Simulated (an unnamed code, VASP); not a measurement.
# SiSe2 in two plane-wave programs, part 2 of 2

Aim: how closely do two programs agree when they are given the same cell, functional and k mesh? The cell is taken from a series of runs on this material, whose earlier steps may have relaxed, scaled, displaced or heated it; both programs get it as it stands.

VASP 6.6.1 and the unnamed code.

So far: The starting structure; VASP: zone-centre phonons, PBE.

### 3. The unnamed code: zone-centre phonons, PBE

Level of this step: the unnamed code beside VASP: Kohn-Sham DFT, plane waves, PBE (unnamed code).

The unnamed code runs on its PAW soft_1 files.

The same cell, functional, mesh and smearing now go to the unnamed code, which takes its cutoff from its data sets.

input.yaml reads:

```yaml
crystal:
  lattice:
    - [3.3671954285, 0.0, 0.0]
    - [-1.6835977143, 2.9160767806, 0.0]
    - [0.0, 0.0, 30.46]
  atoms:
    - { symbol: Si, position: [0.3333333333, 0.6666666667, 0.3282994091] }
    - { symbol: Se, position: [0.6666666667, 0.3333333333, 0.3810185543] }
    - { symbol: Se, position: [0.6666666667, 0.3333333333, 0.2755802639] }
  periodic: [true, true, false]
kpoints:
  mp_grid: { grid: [15, 15, 1] }
hamiltonian:
  xc: pbe
  pseudopotentials: { kind: paw, paw: { folder: soft_1 } }
scf:
  occupations: { method: methfessel_paxton, width: 0.2 }
output:
  eigenvalues: true
phonons:
  method: dfpt
```

Launch:

```console
$ dft run input.yaml --threads 4 --pin off --max-ram 16384MiB --backend cpu --events-out ev --progress --plain --runs-dir out
```

Numbers of over 12 decimals in the logs are rounded to 6 here.

The program printed:

```text
Warning: crystal.symmetry: narrowed to the stabiliser of the run's FFT grids — unitary ops 12 → 6. A phonons.method: dfpt run fills in the rows of the dynamical matrix that it does not solve by its symmetry operations, which is exact only for operations that map its FFT grids onto themselves: filled in by any other, the frequencies could depend on the order in which like atoms are typed, or, by more than the grids' own error, on where the crystal sits among the grids' points. Excluded: 6 operations. The run can therefore solve more perturbations, solve them on more k-points, or both, and cost more. [rest of the remark cut]
Engine: dft, aarch64-unknown-linux-gnu
Pseudopotentials: kind: paw
Pseudopotential: Si, paw, valence charge 4, recommended cutoff 420 eV (normal), soft_1/Si.paw
Pseudopotential: Se, paw, valence charge 16, recommended cutoff 420 eV (normal), soft_1/Se.paw
Functional definition: PBE
  parameter kappa = 0.804
  parameter beta = 0.066725
  exchange = pbe_x(kappa = kappa, mu = beta*pi^2/3)
  correlation = pbe_c(beta = beta)
Crystal: 3 atoms, lattice volume = 299.087 Å³
Basis set: ecut = 420 eV, 5897 PW (Γ), exchange–correlation on 48×48×432 points (8 copies of the dense FFT grid, shifted against one another)
Bands: 22, of which v1, the nominal top of the filled ones, is band 18 counted from 1 (17 counted from 0)
Symmetry: 12 space group operations
k-points: 64 of 225 (irreducible under 2 space group operations, time reversal used)
Non-local potential: Si, projectors of the file, l = 0: 2, l = 1: 2, l = 2: 1
Non-local potential: Se, projectors of the file, l = 0: 2, l = 1: 2, l = 2: 3, l = 3: 1
PAW form: soft (Blöchl's): semilocal exchange-correlation on the pseudo side does not see the compensation charge
PAW one-centre angular grid: Si, 110 points (default); XC on 64 Gauss nodes
PAW one-centre angular grid: Se, 590 points (default); XC on 64 Gauss nodes
Initial density: superposition of atomic densities (neutral atoms: chi_scale 0, normalization atom)
Initial wavefunctions: pseudopotential atomic-orbital guess
Functional: x = pbe(κ = 0.804, μ = 0.219515), c = pbe(β = 0.066725)
iter 1 solved again at ethr=1.73e-3 eV; its pass at ethr=3.10e-3 eV (dr2=6.22e-1 eV) is discarded
SCF iter   1: F=—  HF=-11573.895934 eV  |F-HF|=—  |Δ(HF+E_count)|=         —  Δρ=1.40e-2  dr2=6.25e-1  ethr=1.73e-3  ⟨swp⟩=1.5  Hψ=12096  notcnv=0
preconditioner: auto → LDOS  [metal: Δε(μ)=0.034 eV  Ē_g=9.623 eV  σ=0.200 eV  W_gap=0.14  n_scr=18 (ndim 8)  ℏωp=8.6 eV  f_vac=0.762  D(μ)=1.41/eV (n_scr^D=8)  β→1.0]
SCF iter   2: F=—  HF=-11573.772675 eV  |F-HF|=—  |Δ(HF+E_count)|=   1.23e-1  S|Δr|=    0.00e0  Δρ=4.79e-3  dr2=1.44e-1  ethr=1.73e-3  ⟨swp⟩=3.5  Hψ=3109  notcnv=0
SCF iter   3: F=—  HF=-11573.744813 eV  |F-HF|=—  |Δ(HF+E_count)|=   2.79e-2  S|Δr|=    0.00e0  Δρ=1.67e-3  dr2=1.88e-2  ethr=3.99e-4  ⟨swp⟩=3.7  Hψ=3213  notcnv=0
SCF iter   4: F=—  HF=-11573.740034 eV  |F-HF|=—  |Δ(HF+E_count)|=   4.78e-3  S|Δr|=    0.00e0  Δρ=4.15e-4  dr2=9.69e-4  ethr=5.23e-5  ⟨swp⟩=2.8  Hψ=2167  notcnv=0
SCF iter   5: F=—  HF=-11573.739870 eV  |F-HF|=—  |Δ(HF+E_count)|=   1.64e-4  S|Δr|=    0.00e0  Δρ=7.84e-5  dr2=4.76e-5  ethr=2.69e-6  ⟨swp⟩=3.6  Hψ=3104  notcnv=0
SCF iter   6: F=—  HF=-11573.739870 eV  |F-HF|=—  |Δ(HF+E_count)|=   7.97e-7  S|Δr|=    0.00e0  Δρ=2.45e-5  dr2=2.90e-6  ethr=1.32e-7  ⟨swp⟩=3.8  Hψ=3125  notcnv=0
SCF iter   7: F=—  HF=-11573.739874 eV  |F-HF|=—  |Δ(HF+E_count)|=   4.76e-6  S|Δr|=    0.00e0  Δρ=4.77e-6  dr2=1.04e-7  ethr=8.04e-9  ⟨swp⟩=3.0  Hψ=3034  notcnv=0
SCF iter   8: F=—  HF=-11573.739875 eV  |F-HF|=—  |Δ(HF+E_count)|=   1.55e-7  S|Δr|=    0.00e0  Δρ=1.17e-6  dr2=2.30e-9  ethr=2.88e-10  ⟨swp⟩=3.0  Hψ=3074  notcnv=0
SCF iter   9: F=—  HF=-11573.739875 eV  |F-HF|=—  |Δ(HF+E_count)|=   3.73e-8  S|Δr|=    0.00e0  Δρ=2.88e-7  dr2=4.69e-10  ethr=6.40e-12  ⟨swp⟩=3.4  Hψ=3224  notcnv=0
SCF iter  10: F=-11573.739875 eV  HF=-11573.739875 eV  |F-HF|=3.67e-10  |Δ(HF+E_count)|=   1.50e-9  S|Δr|=    0.00e0  Δρ=5.01e-8  dr2=9.48e-12  ethr=1.00e-12  ⟨swp⟩=12.9  Hψ=12203  notcnv=0
SCF 1 converged in 10 iterations: F = -11573.739875 eV  dr2 = 9.48e-12
  greatest PAW one-centre occupation: 1.000 electrons in one spin orbital (limit 2), on the Se atom at site 1 (counted from 0), in its partial waves of l = 2
DFPT response loops at Γ: preconditioner auto → none (partly filled bands, converged f_vac=0.764); β = 0.50; Broyden in place of MSR1
SCF converged after 10 iterations
Stability not checked: this state was not tested for a lower state beside it, because cold or Methfessel-Paxton smearing, or corrected tetrahedra, fill the levels in a way that the test cannot read (fill_not_monotonic; see scf.lower_state_search)
Free energy (F): -11573.739875 eV
Harris-Foulkes:  -11573.739875 eV  (|F-HF|=3.67e-10)
Internal energy: -11573.734794 eV  (E = F + TS)
E sigma→0 (E₀):  -11573.738604 eV
Entropy (-TS):   -0.005081 eV (-1.694 meV/atom)
Fermi energy:    -5.091267 eV
Step filling:    the computed levels leave a gap of 0.0000 eV = 0.0 smearing widths at the electron count; against every level under it full and every level over it empty, smearing changes F+E_penalty+E_count by -3.399 meV and its σ→0 estimate by -2.129 meV
--- Per-component energies (eV) ---
  E_band       = -1236.891640
  E_kinetic    = 263.949693
  E_local      = -74498.102464  (includes V_loc(G=0)·N_el)
  E_nonlocal   = -687.348890
  E_hartree    = 37145.804651
  E_xc         = -227.090261
  E_vxc        = -229.157954  (∫ρ·V_xc dr)
  E_paw        = -4771.317231  (= ΣΔE_a)
  E_vpaw       = -377.840661  (= ΣTr[D̂ρ^β])
  E_aug_tail   = -0.000695  (compensation charges beyond the density's cutoff)
  E_ewald      = 31200.370403
  E_smearing   = -0.005081  (= −TS)
  E_closure    = -0.000000  (closes the sum)
  Σ components = -11573.739875   (vs F -11573.739875, Δ=0.00e0)
--- Band table (eV; the first three rows and the last of 64) ---
  k-point 0: bands = [... 14 lower, -5.8703, -5.8703, -4.5299, -4.5299, -3.6500, -1.3734, -1.3734, -0.8378]
  k-point 1: bands = [... 14 lower, -6.5224, -6.0120, -4.9880, -4.6177, -3.2721, -1.5580 (-1.5580°), -1.2009, -0.6294]
  k-point 2: bands = [... 14 lower, -7.7311, -6.3604, -5.9739, -4.8497, -3.0159, -1.8040, -0.8007, -0.2780]
  k-point 63: bands = [... 14 lower, -9.9313, -9.5876, -7.4881, -6.1812, -4.2407, -2.2726, -0.2239, 0.1482]
  ° read free of the cell's end (the report's vacuum.weakly_bound_levels)
--- Phonons (Γ-DFPT): 6 representative perturbations + reference, on 64 of 225 k-points (Σ response iterations 23) ---
  ASR residual: 1.914e-5 → 0.000e0 eV/Å²; symmetrization residual: 3.148e-6 eV/Å²
  The last average, over the group as it would stand without the narrowing to the FFT grids, took up to 1.106e-6 eV/Å² of the zone centre's force constants
  ASR residual per site (eV/Å²): 5.47e-6 1.91e-5 1.46e-5
  Γ frequencies (cm⁻¹): -89.66 -89.66 0.00 0.00 0.00 201.15 215.18 215.18 343.07
  non-analytic LO–TO correction: not included (Born effective charges unavailable; polar crystals: no LO–TO splitting at Γ)
```

The job ended after 79 s (4 threads of Arm Neoverse V1, shared host; peak memory 1.7 GiB).

### 4. Comparison

Known differences besides the potentials themselves: the unnamed code cuts the interaction across the vacuum, VASP repeats the sheet with a dipole correction (LDIPOL); the data sets hold 36 valence electrons in the unnamed code (on its PAW soft_1 files) and 16 in VASP; the cutoff is 420 eV in the unnamed code and 500 eV in VASP. Total energies have different zeros and are not compared.

Compared:

```tsv
quantity	unnamed code	VASP	difference
frequency 3 of the sorted lists (cm⁻¹)	0.0	-89.6	+89.6
```

That frequency is where the two lists differ most. Here are all the zone-centre modes by rising frequency (cm⁻¹; imaginary ones negative). Three are rigid translations and should lie at zero:

```tsv
program	modes
unnamed code	-89.7, -89.7, 0.0, 0.0, 0.0, 201.2, 215.2, 215.2, 343.1
VASP	-118.7, -89.6, -89.6, 0.0, 0.0, 202.1, 216.1, 216.1, 332.4
```

Not compared: the zone-centre modes one by one (VASP has an acoustic mode far from zero). Where the cell holds vacuum, a pressure given here is an average over it and none of the material.

### 5. Results

```yaml
difference_in_frequency_3_of_the_sorted_lists_zone_centre_phonons_pbe: 90 cm⁻¹
```

What this shows: The difference in frequency 3 of the sorted lists is 90 cm⁻¹ (zone-centre phonons, PBE). The data sets hold unlike numbers of valence electrons (36 in the unnamed code and 16 in VASP), so part of the differences may come from the potentials. What causes the difference of the zone-centre phonons, PBE pair stays open here. How closely two codes agree says nothing of how well the functional describes the real material.

### Correction: the dipole correction in a response run

The run discussed here is shown in an earlier part, not in this one.

The input of VASP's phonon run of SiSe2 at PBE combines linear response (IBRION = 8) with the dipole correction (LDIPOL). VASP doesn't warn of that, but in this version the combination can spoil the modes that move atoms along the normal. The modes show it: a free slab can be moved in any direction at no cost, so three of them must be zero, yet only two lie within 10 cm⁻¹ of zero.

The rerun leaves the dipole correction out. Changes to INCAR:

```diff
-LDIPOL = .TRUE.
-IDIPOL = 3
-DIPOL = 0.5 0.5 0.328
-LVHAR = .TRUE.
-KPAR = 2
+KPAR = 4
```

KPAR shares the k points among the ranks. The runs side by side:

| run | LDIPOL |
| --- | --- |
| first run | on |
| rerun | off |
| finite displacements | on |

The modes in cm⁻¹, with imaginary ones negative and each column sorted, so that a row need not be the same vibration throughout:

| no. | first run | rerun | finite displacements | unnamed code, unchanged |
| --- | --- | --- | --- | --- |
| 1 | -118.7 | -89.6 | -89.7 | -89.7 |
| 2 | -89.6 | -89.6 | -89.7 | -89.7 |
| 3 | -89.6 | 0.0 | 0.0 | 0.0 |
| 4 | 0.0 | 0.0 | 0.0 | 0.0 |
| 5 | 0.0 | 0.0 | 0.0 | 0.0 |
| 6 | 202.1 | 201.9 | 202.0 | 201.2 |
| 7 | 216.1 | 216.1 | 216.2 | 215.2 |
| 8 | 216.1 | 216.1 | 216.2 | 215.2 |
| 9 | 332.4 | 343.5 | 343.8 | 343.1 |

Finite displacements (IBRION = 6) are an independent check, and do work with the dipole correction. Row by row, the rerun and that check differ by at most 0.4 cm⁻¹. The first run was on 2 MPI ranks of AMD EPYC 9R14 (Zen 4), shared host. The new runs used another build of VASP 6.6.1, on 4 MPI ranks of AMD EPYC (Zen 4) in a virtual machine, shared host.

Row by row, the first run and the rerun differ most at no. 1 (-118.7 against -89.6 cm⁻¹), no. 3 (-89.6 against 0.0 cm⁻¹) and no. 9 (332.4 against 343.5 cm⁻¹). Row by row, the rerun and the unnamed code differ by at most 1.0 cm⁻¹. These values supersede the first ones. Other numbers and conclusions above still rest on the first settings, and may be off too.

[Lines on the potential files, build, host, timing and source positions are cut from VASP's logs without a mark.]

[Logs are printed without paths, hosts, clocks, repeated set-up lines and the standing remarks that a program may print on its own settings, such as how far it seeks lower states.]

[Hosts, paths, dates, database ids (printed as entryN), source tags and the programs' standing remarks are cut or masked in the printed files.]

[VASP runs that did not converge can be left out without a line of their own.]
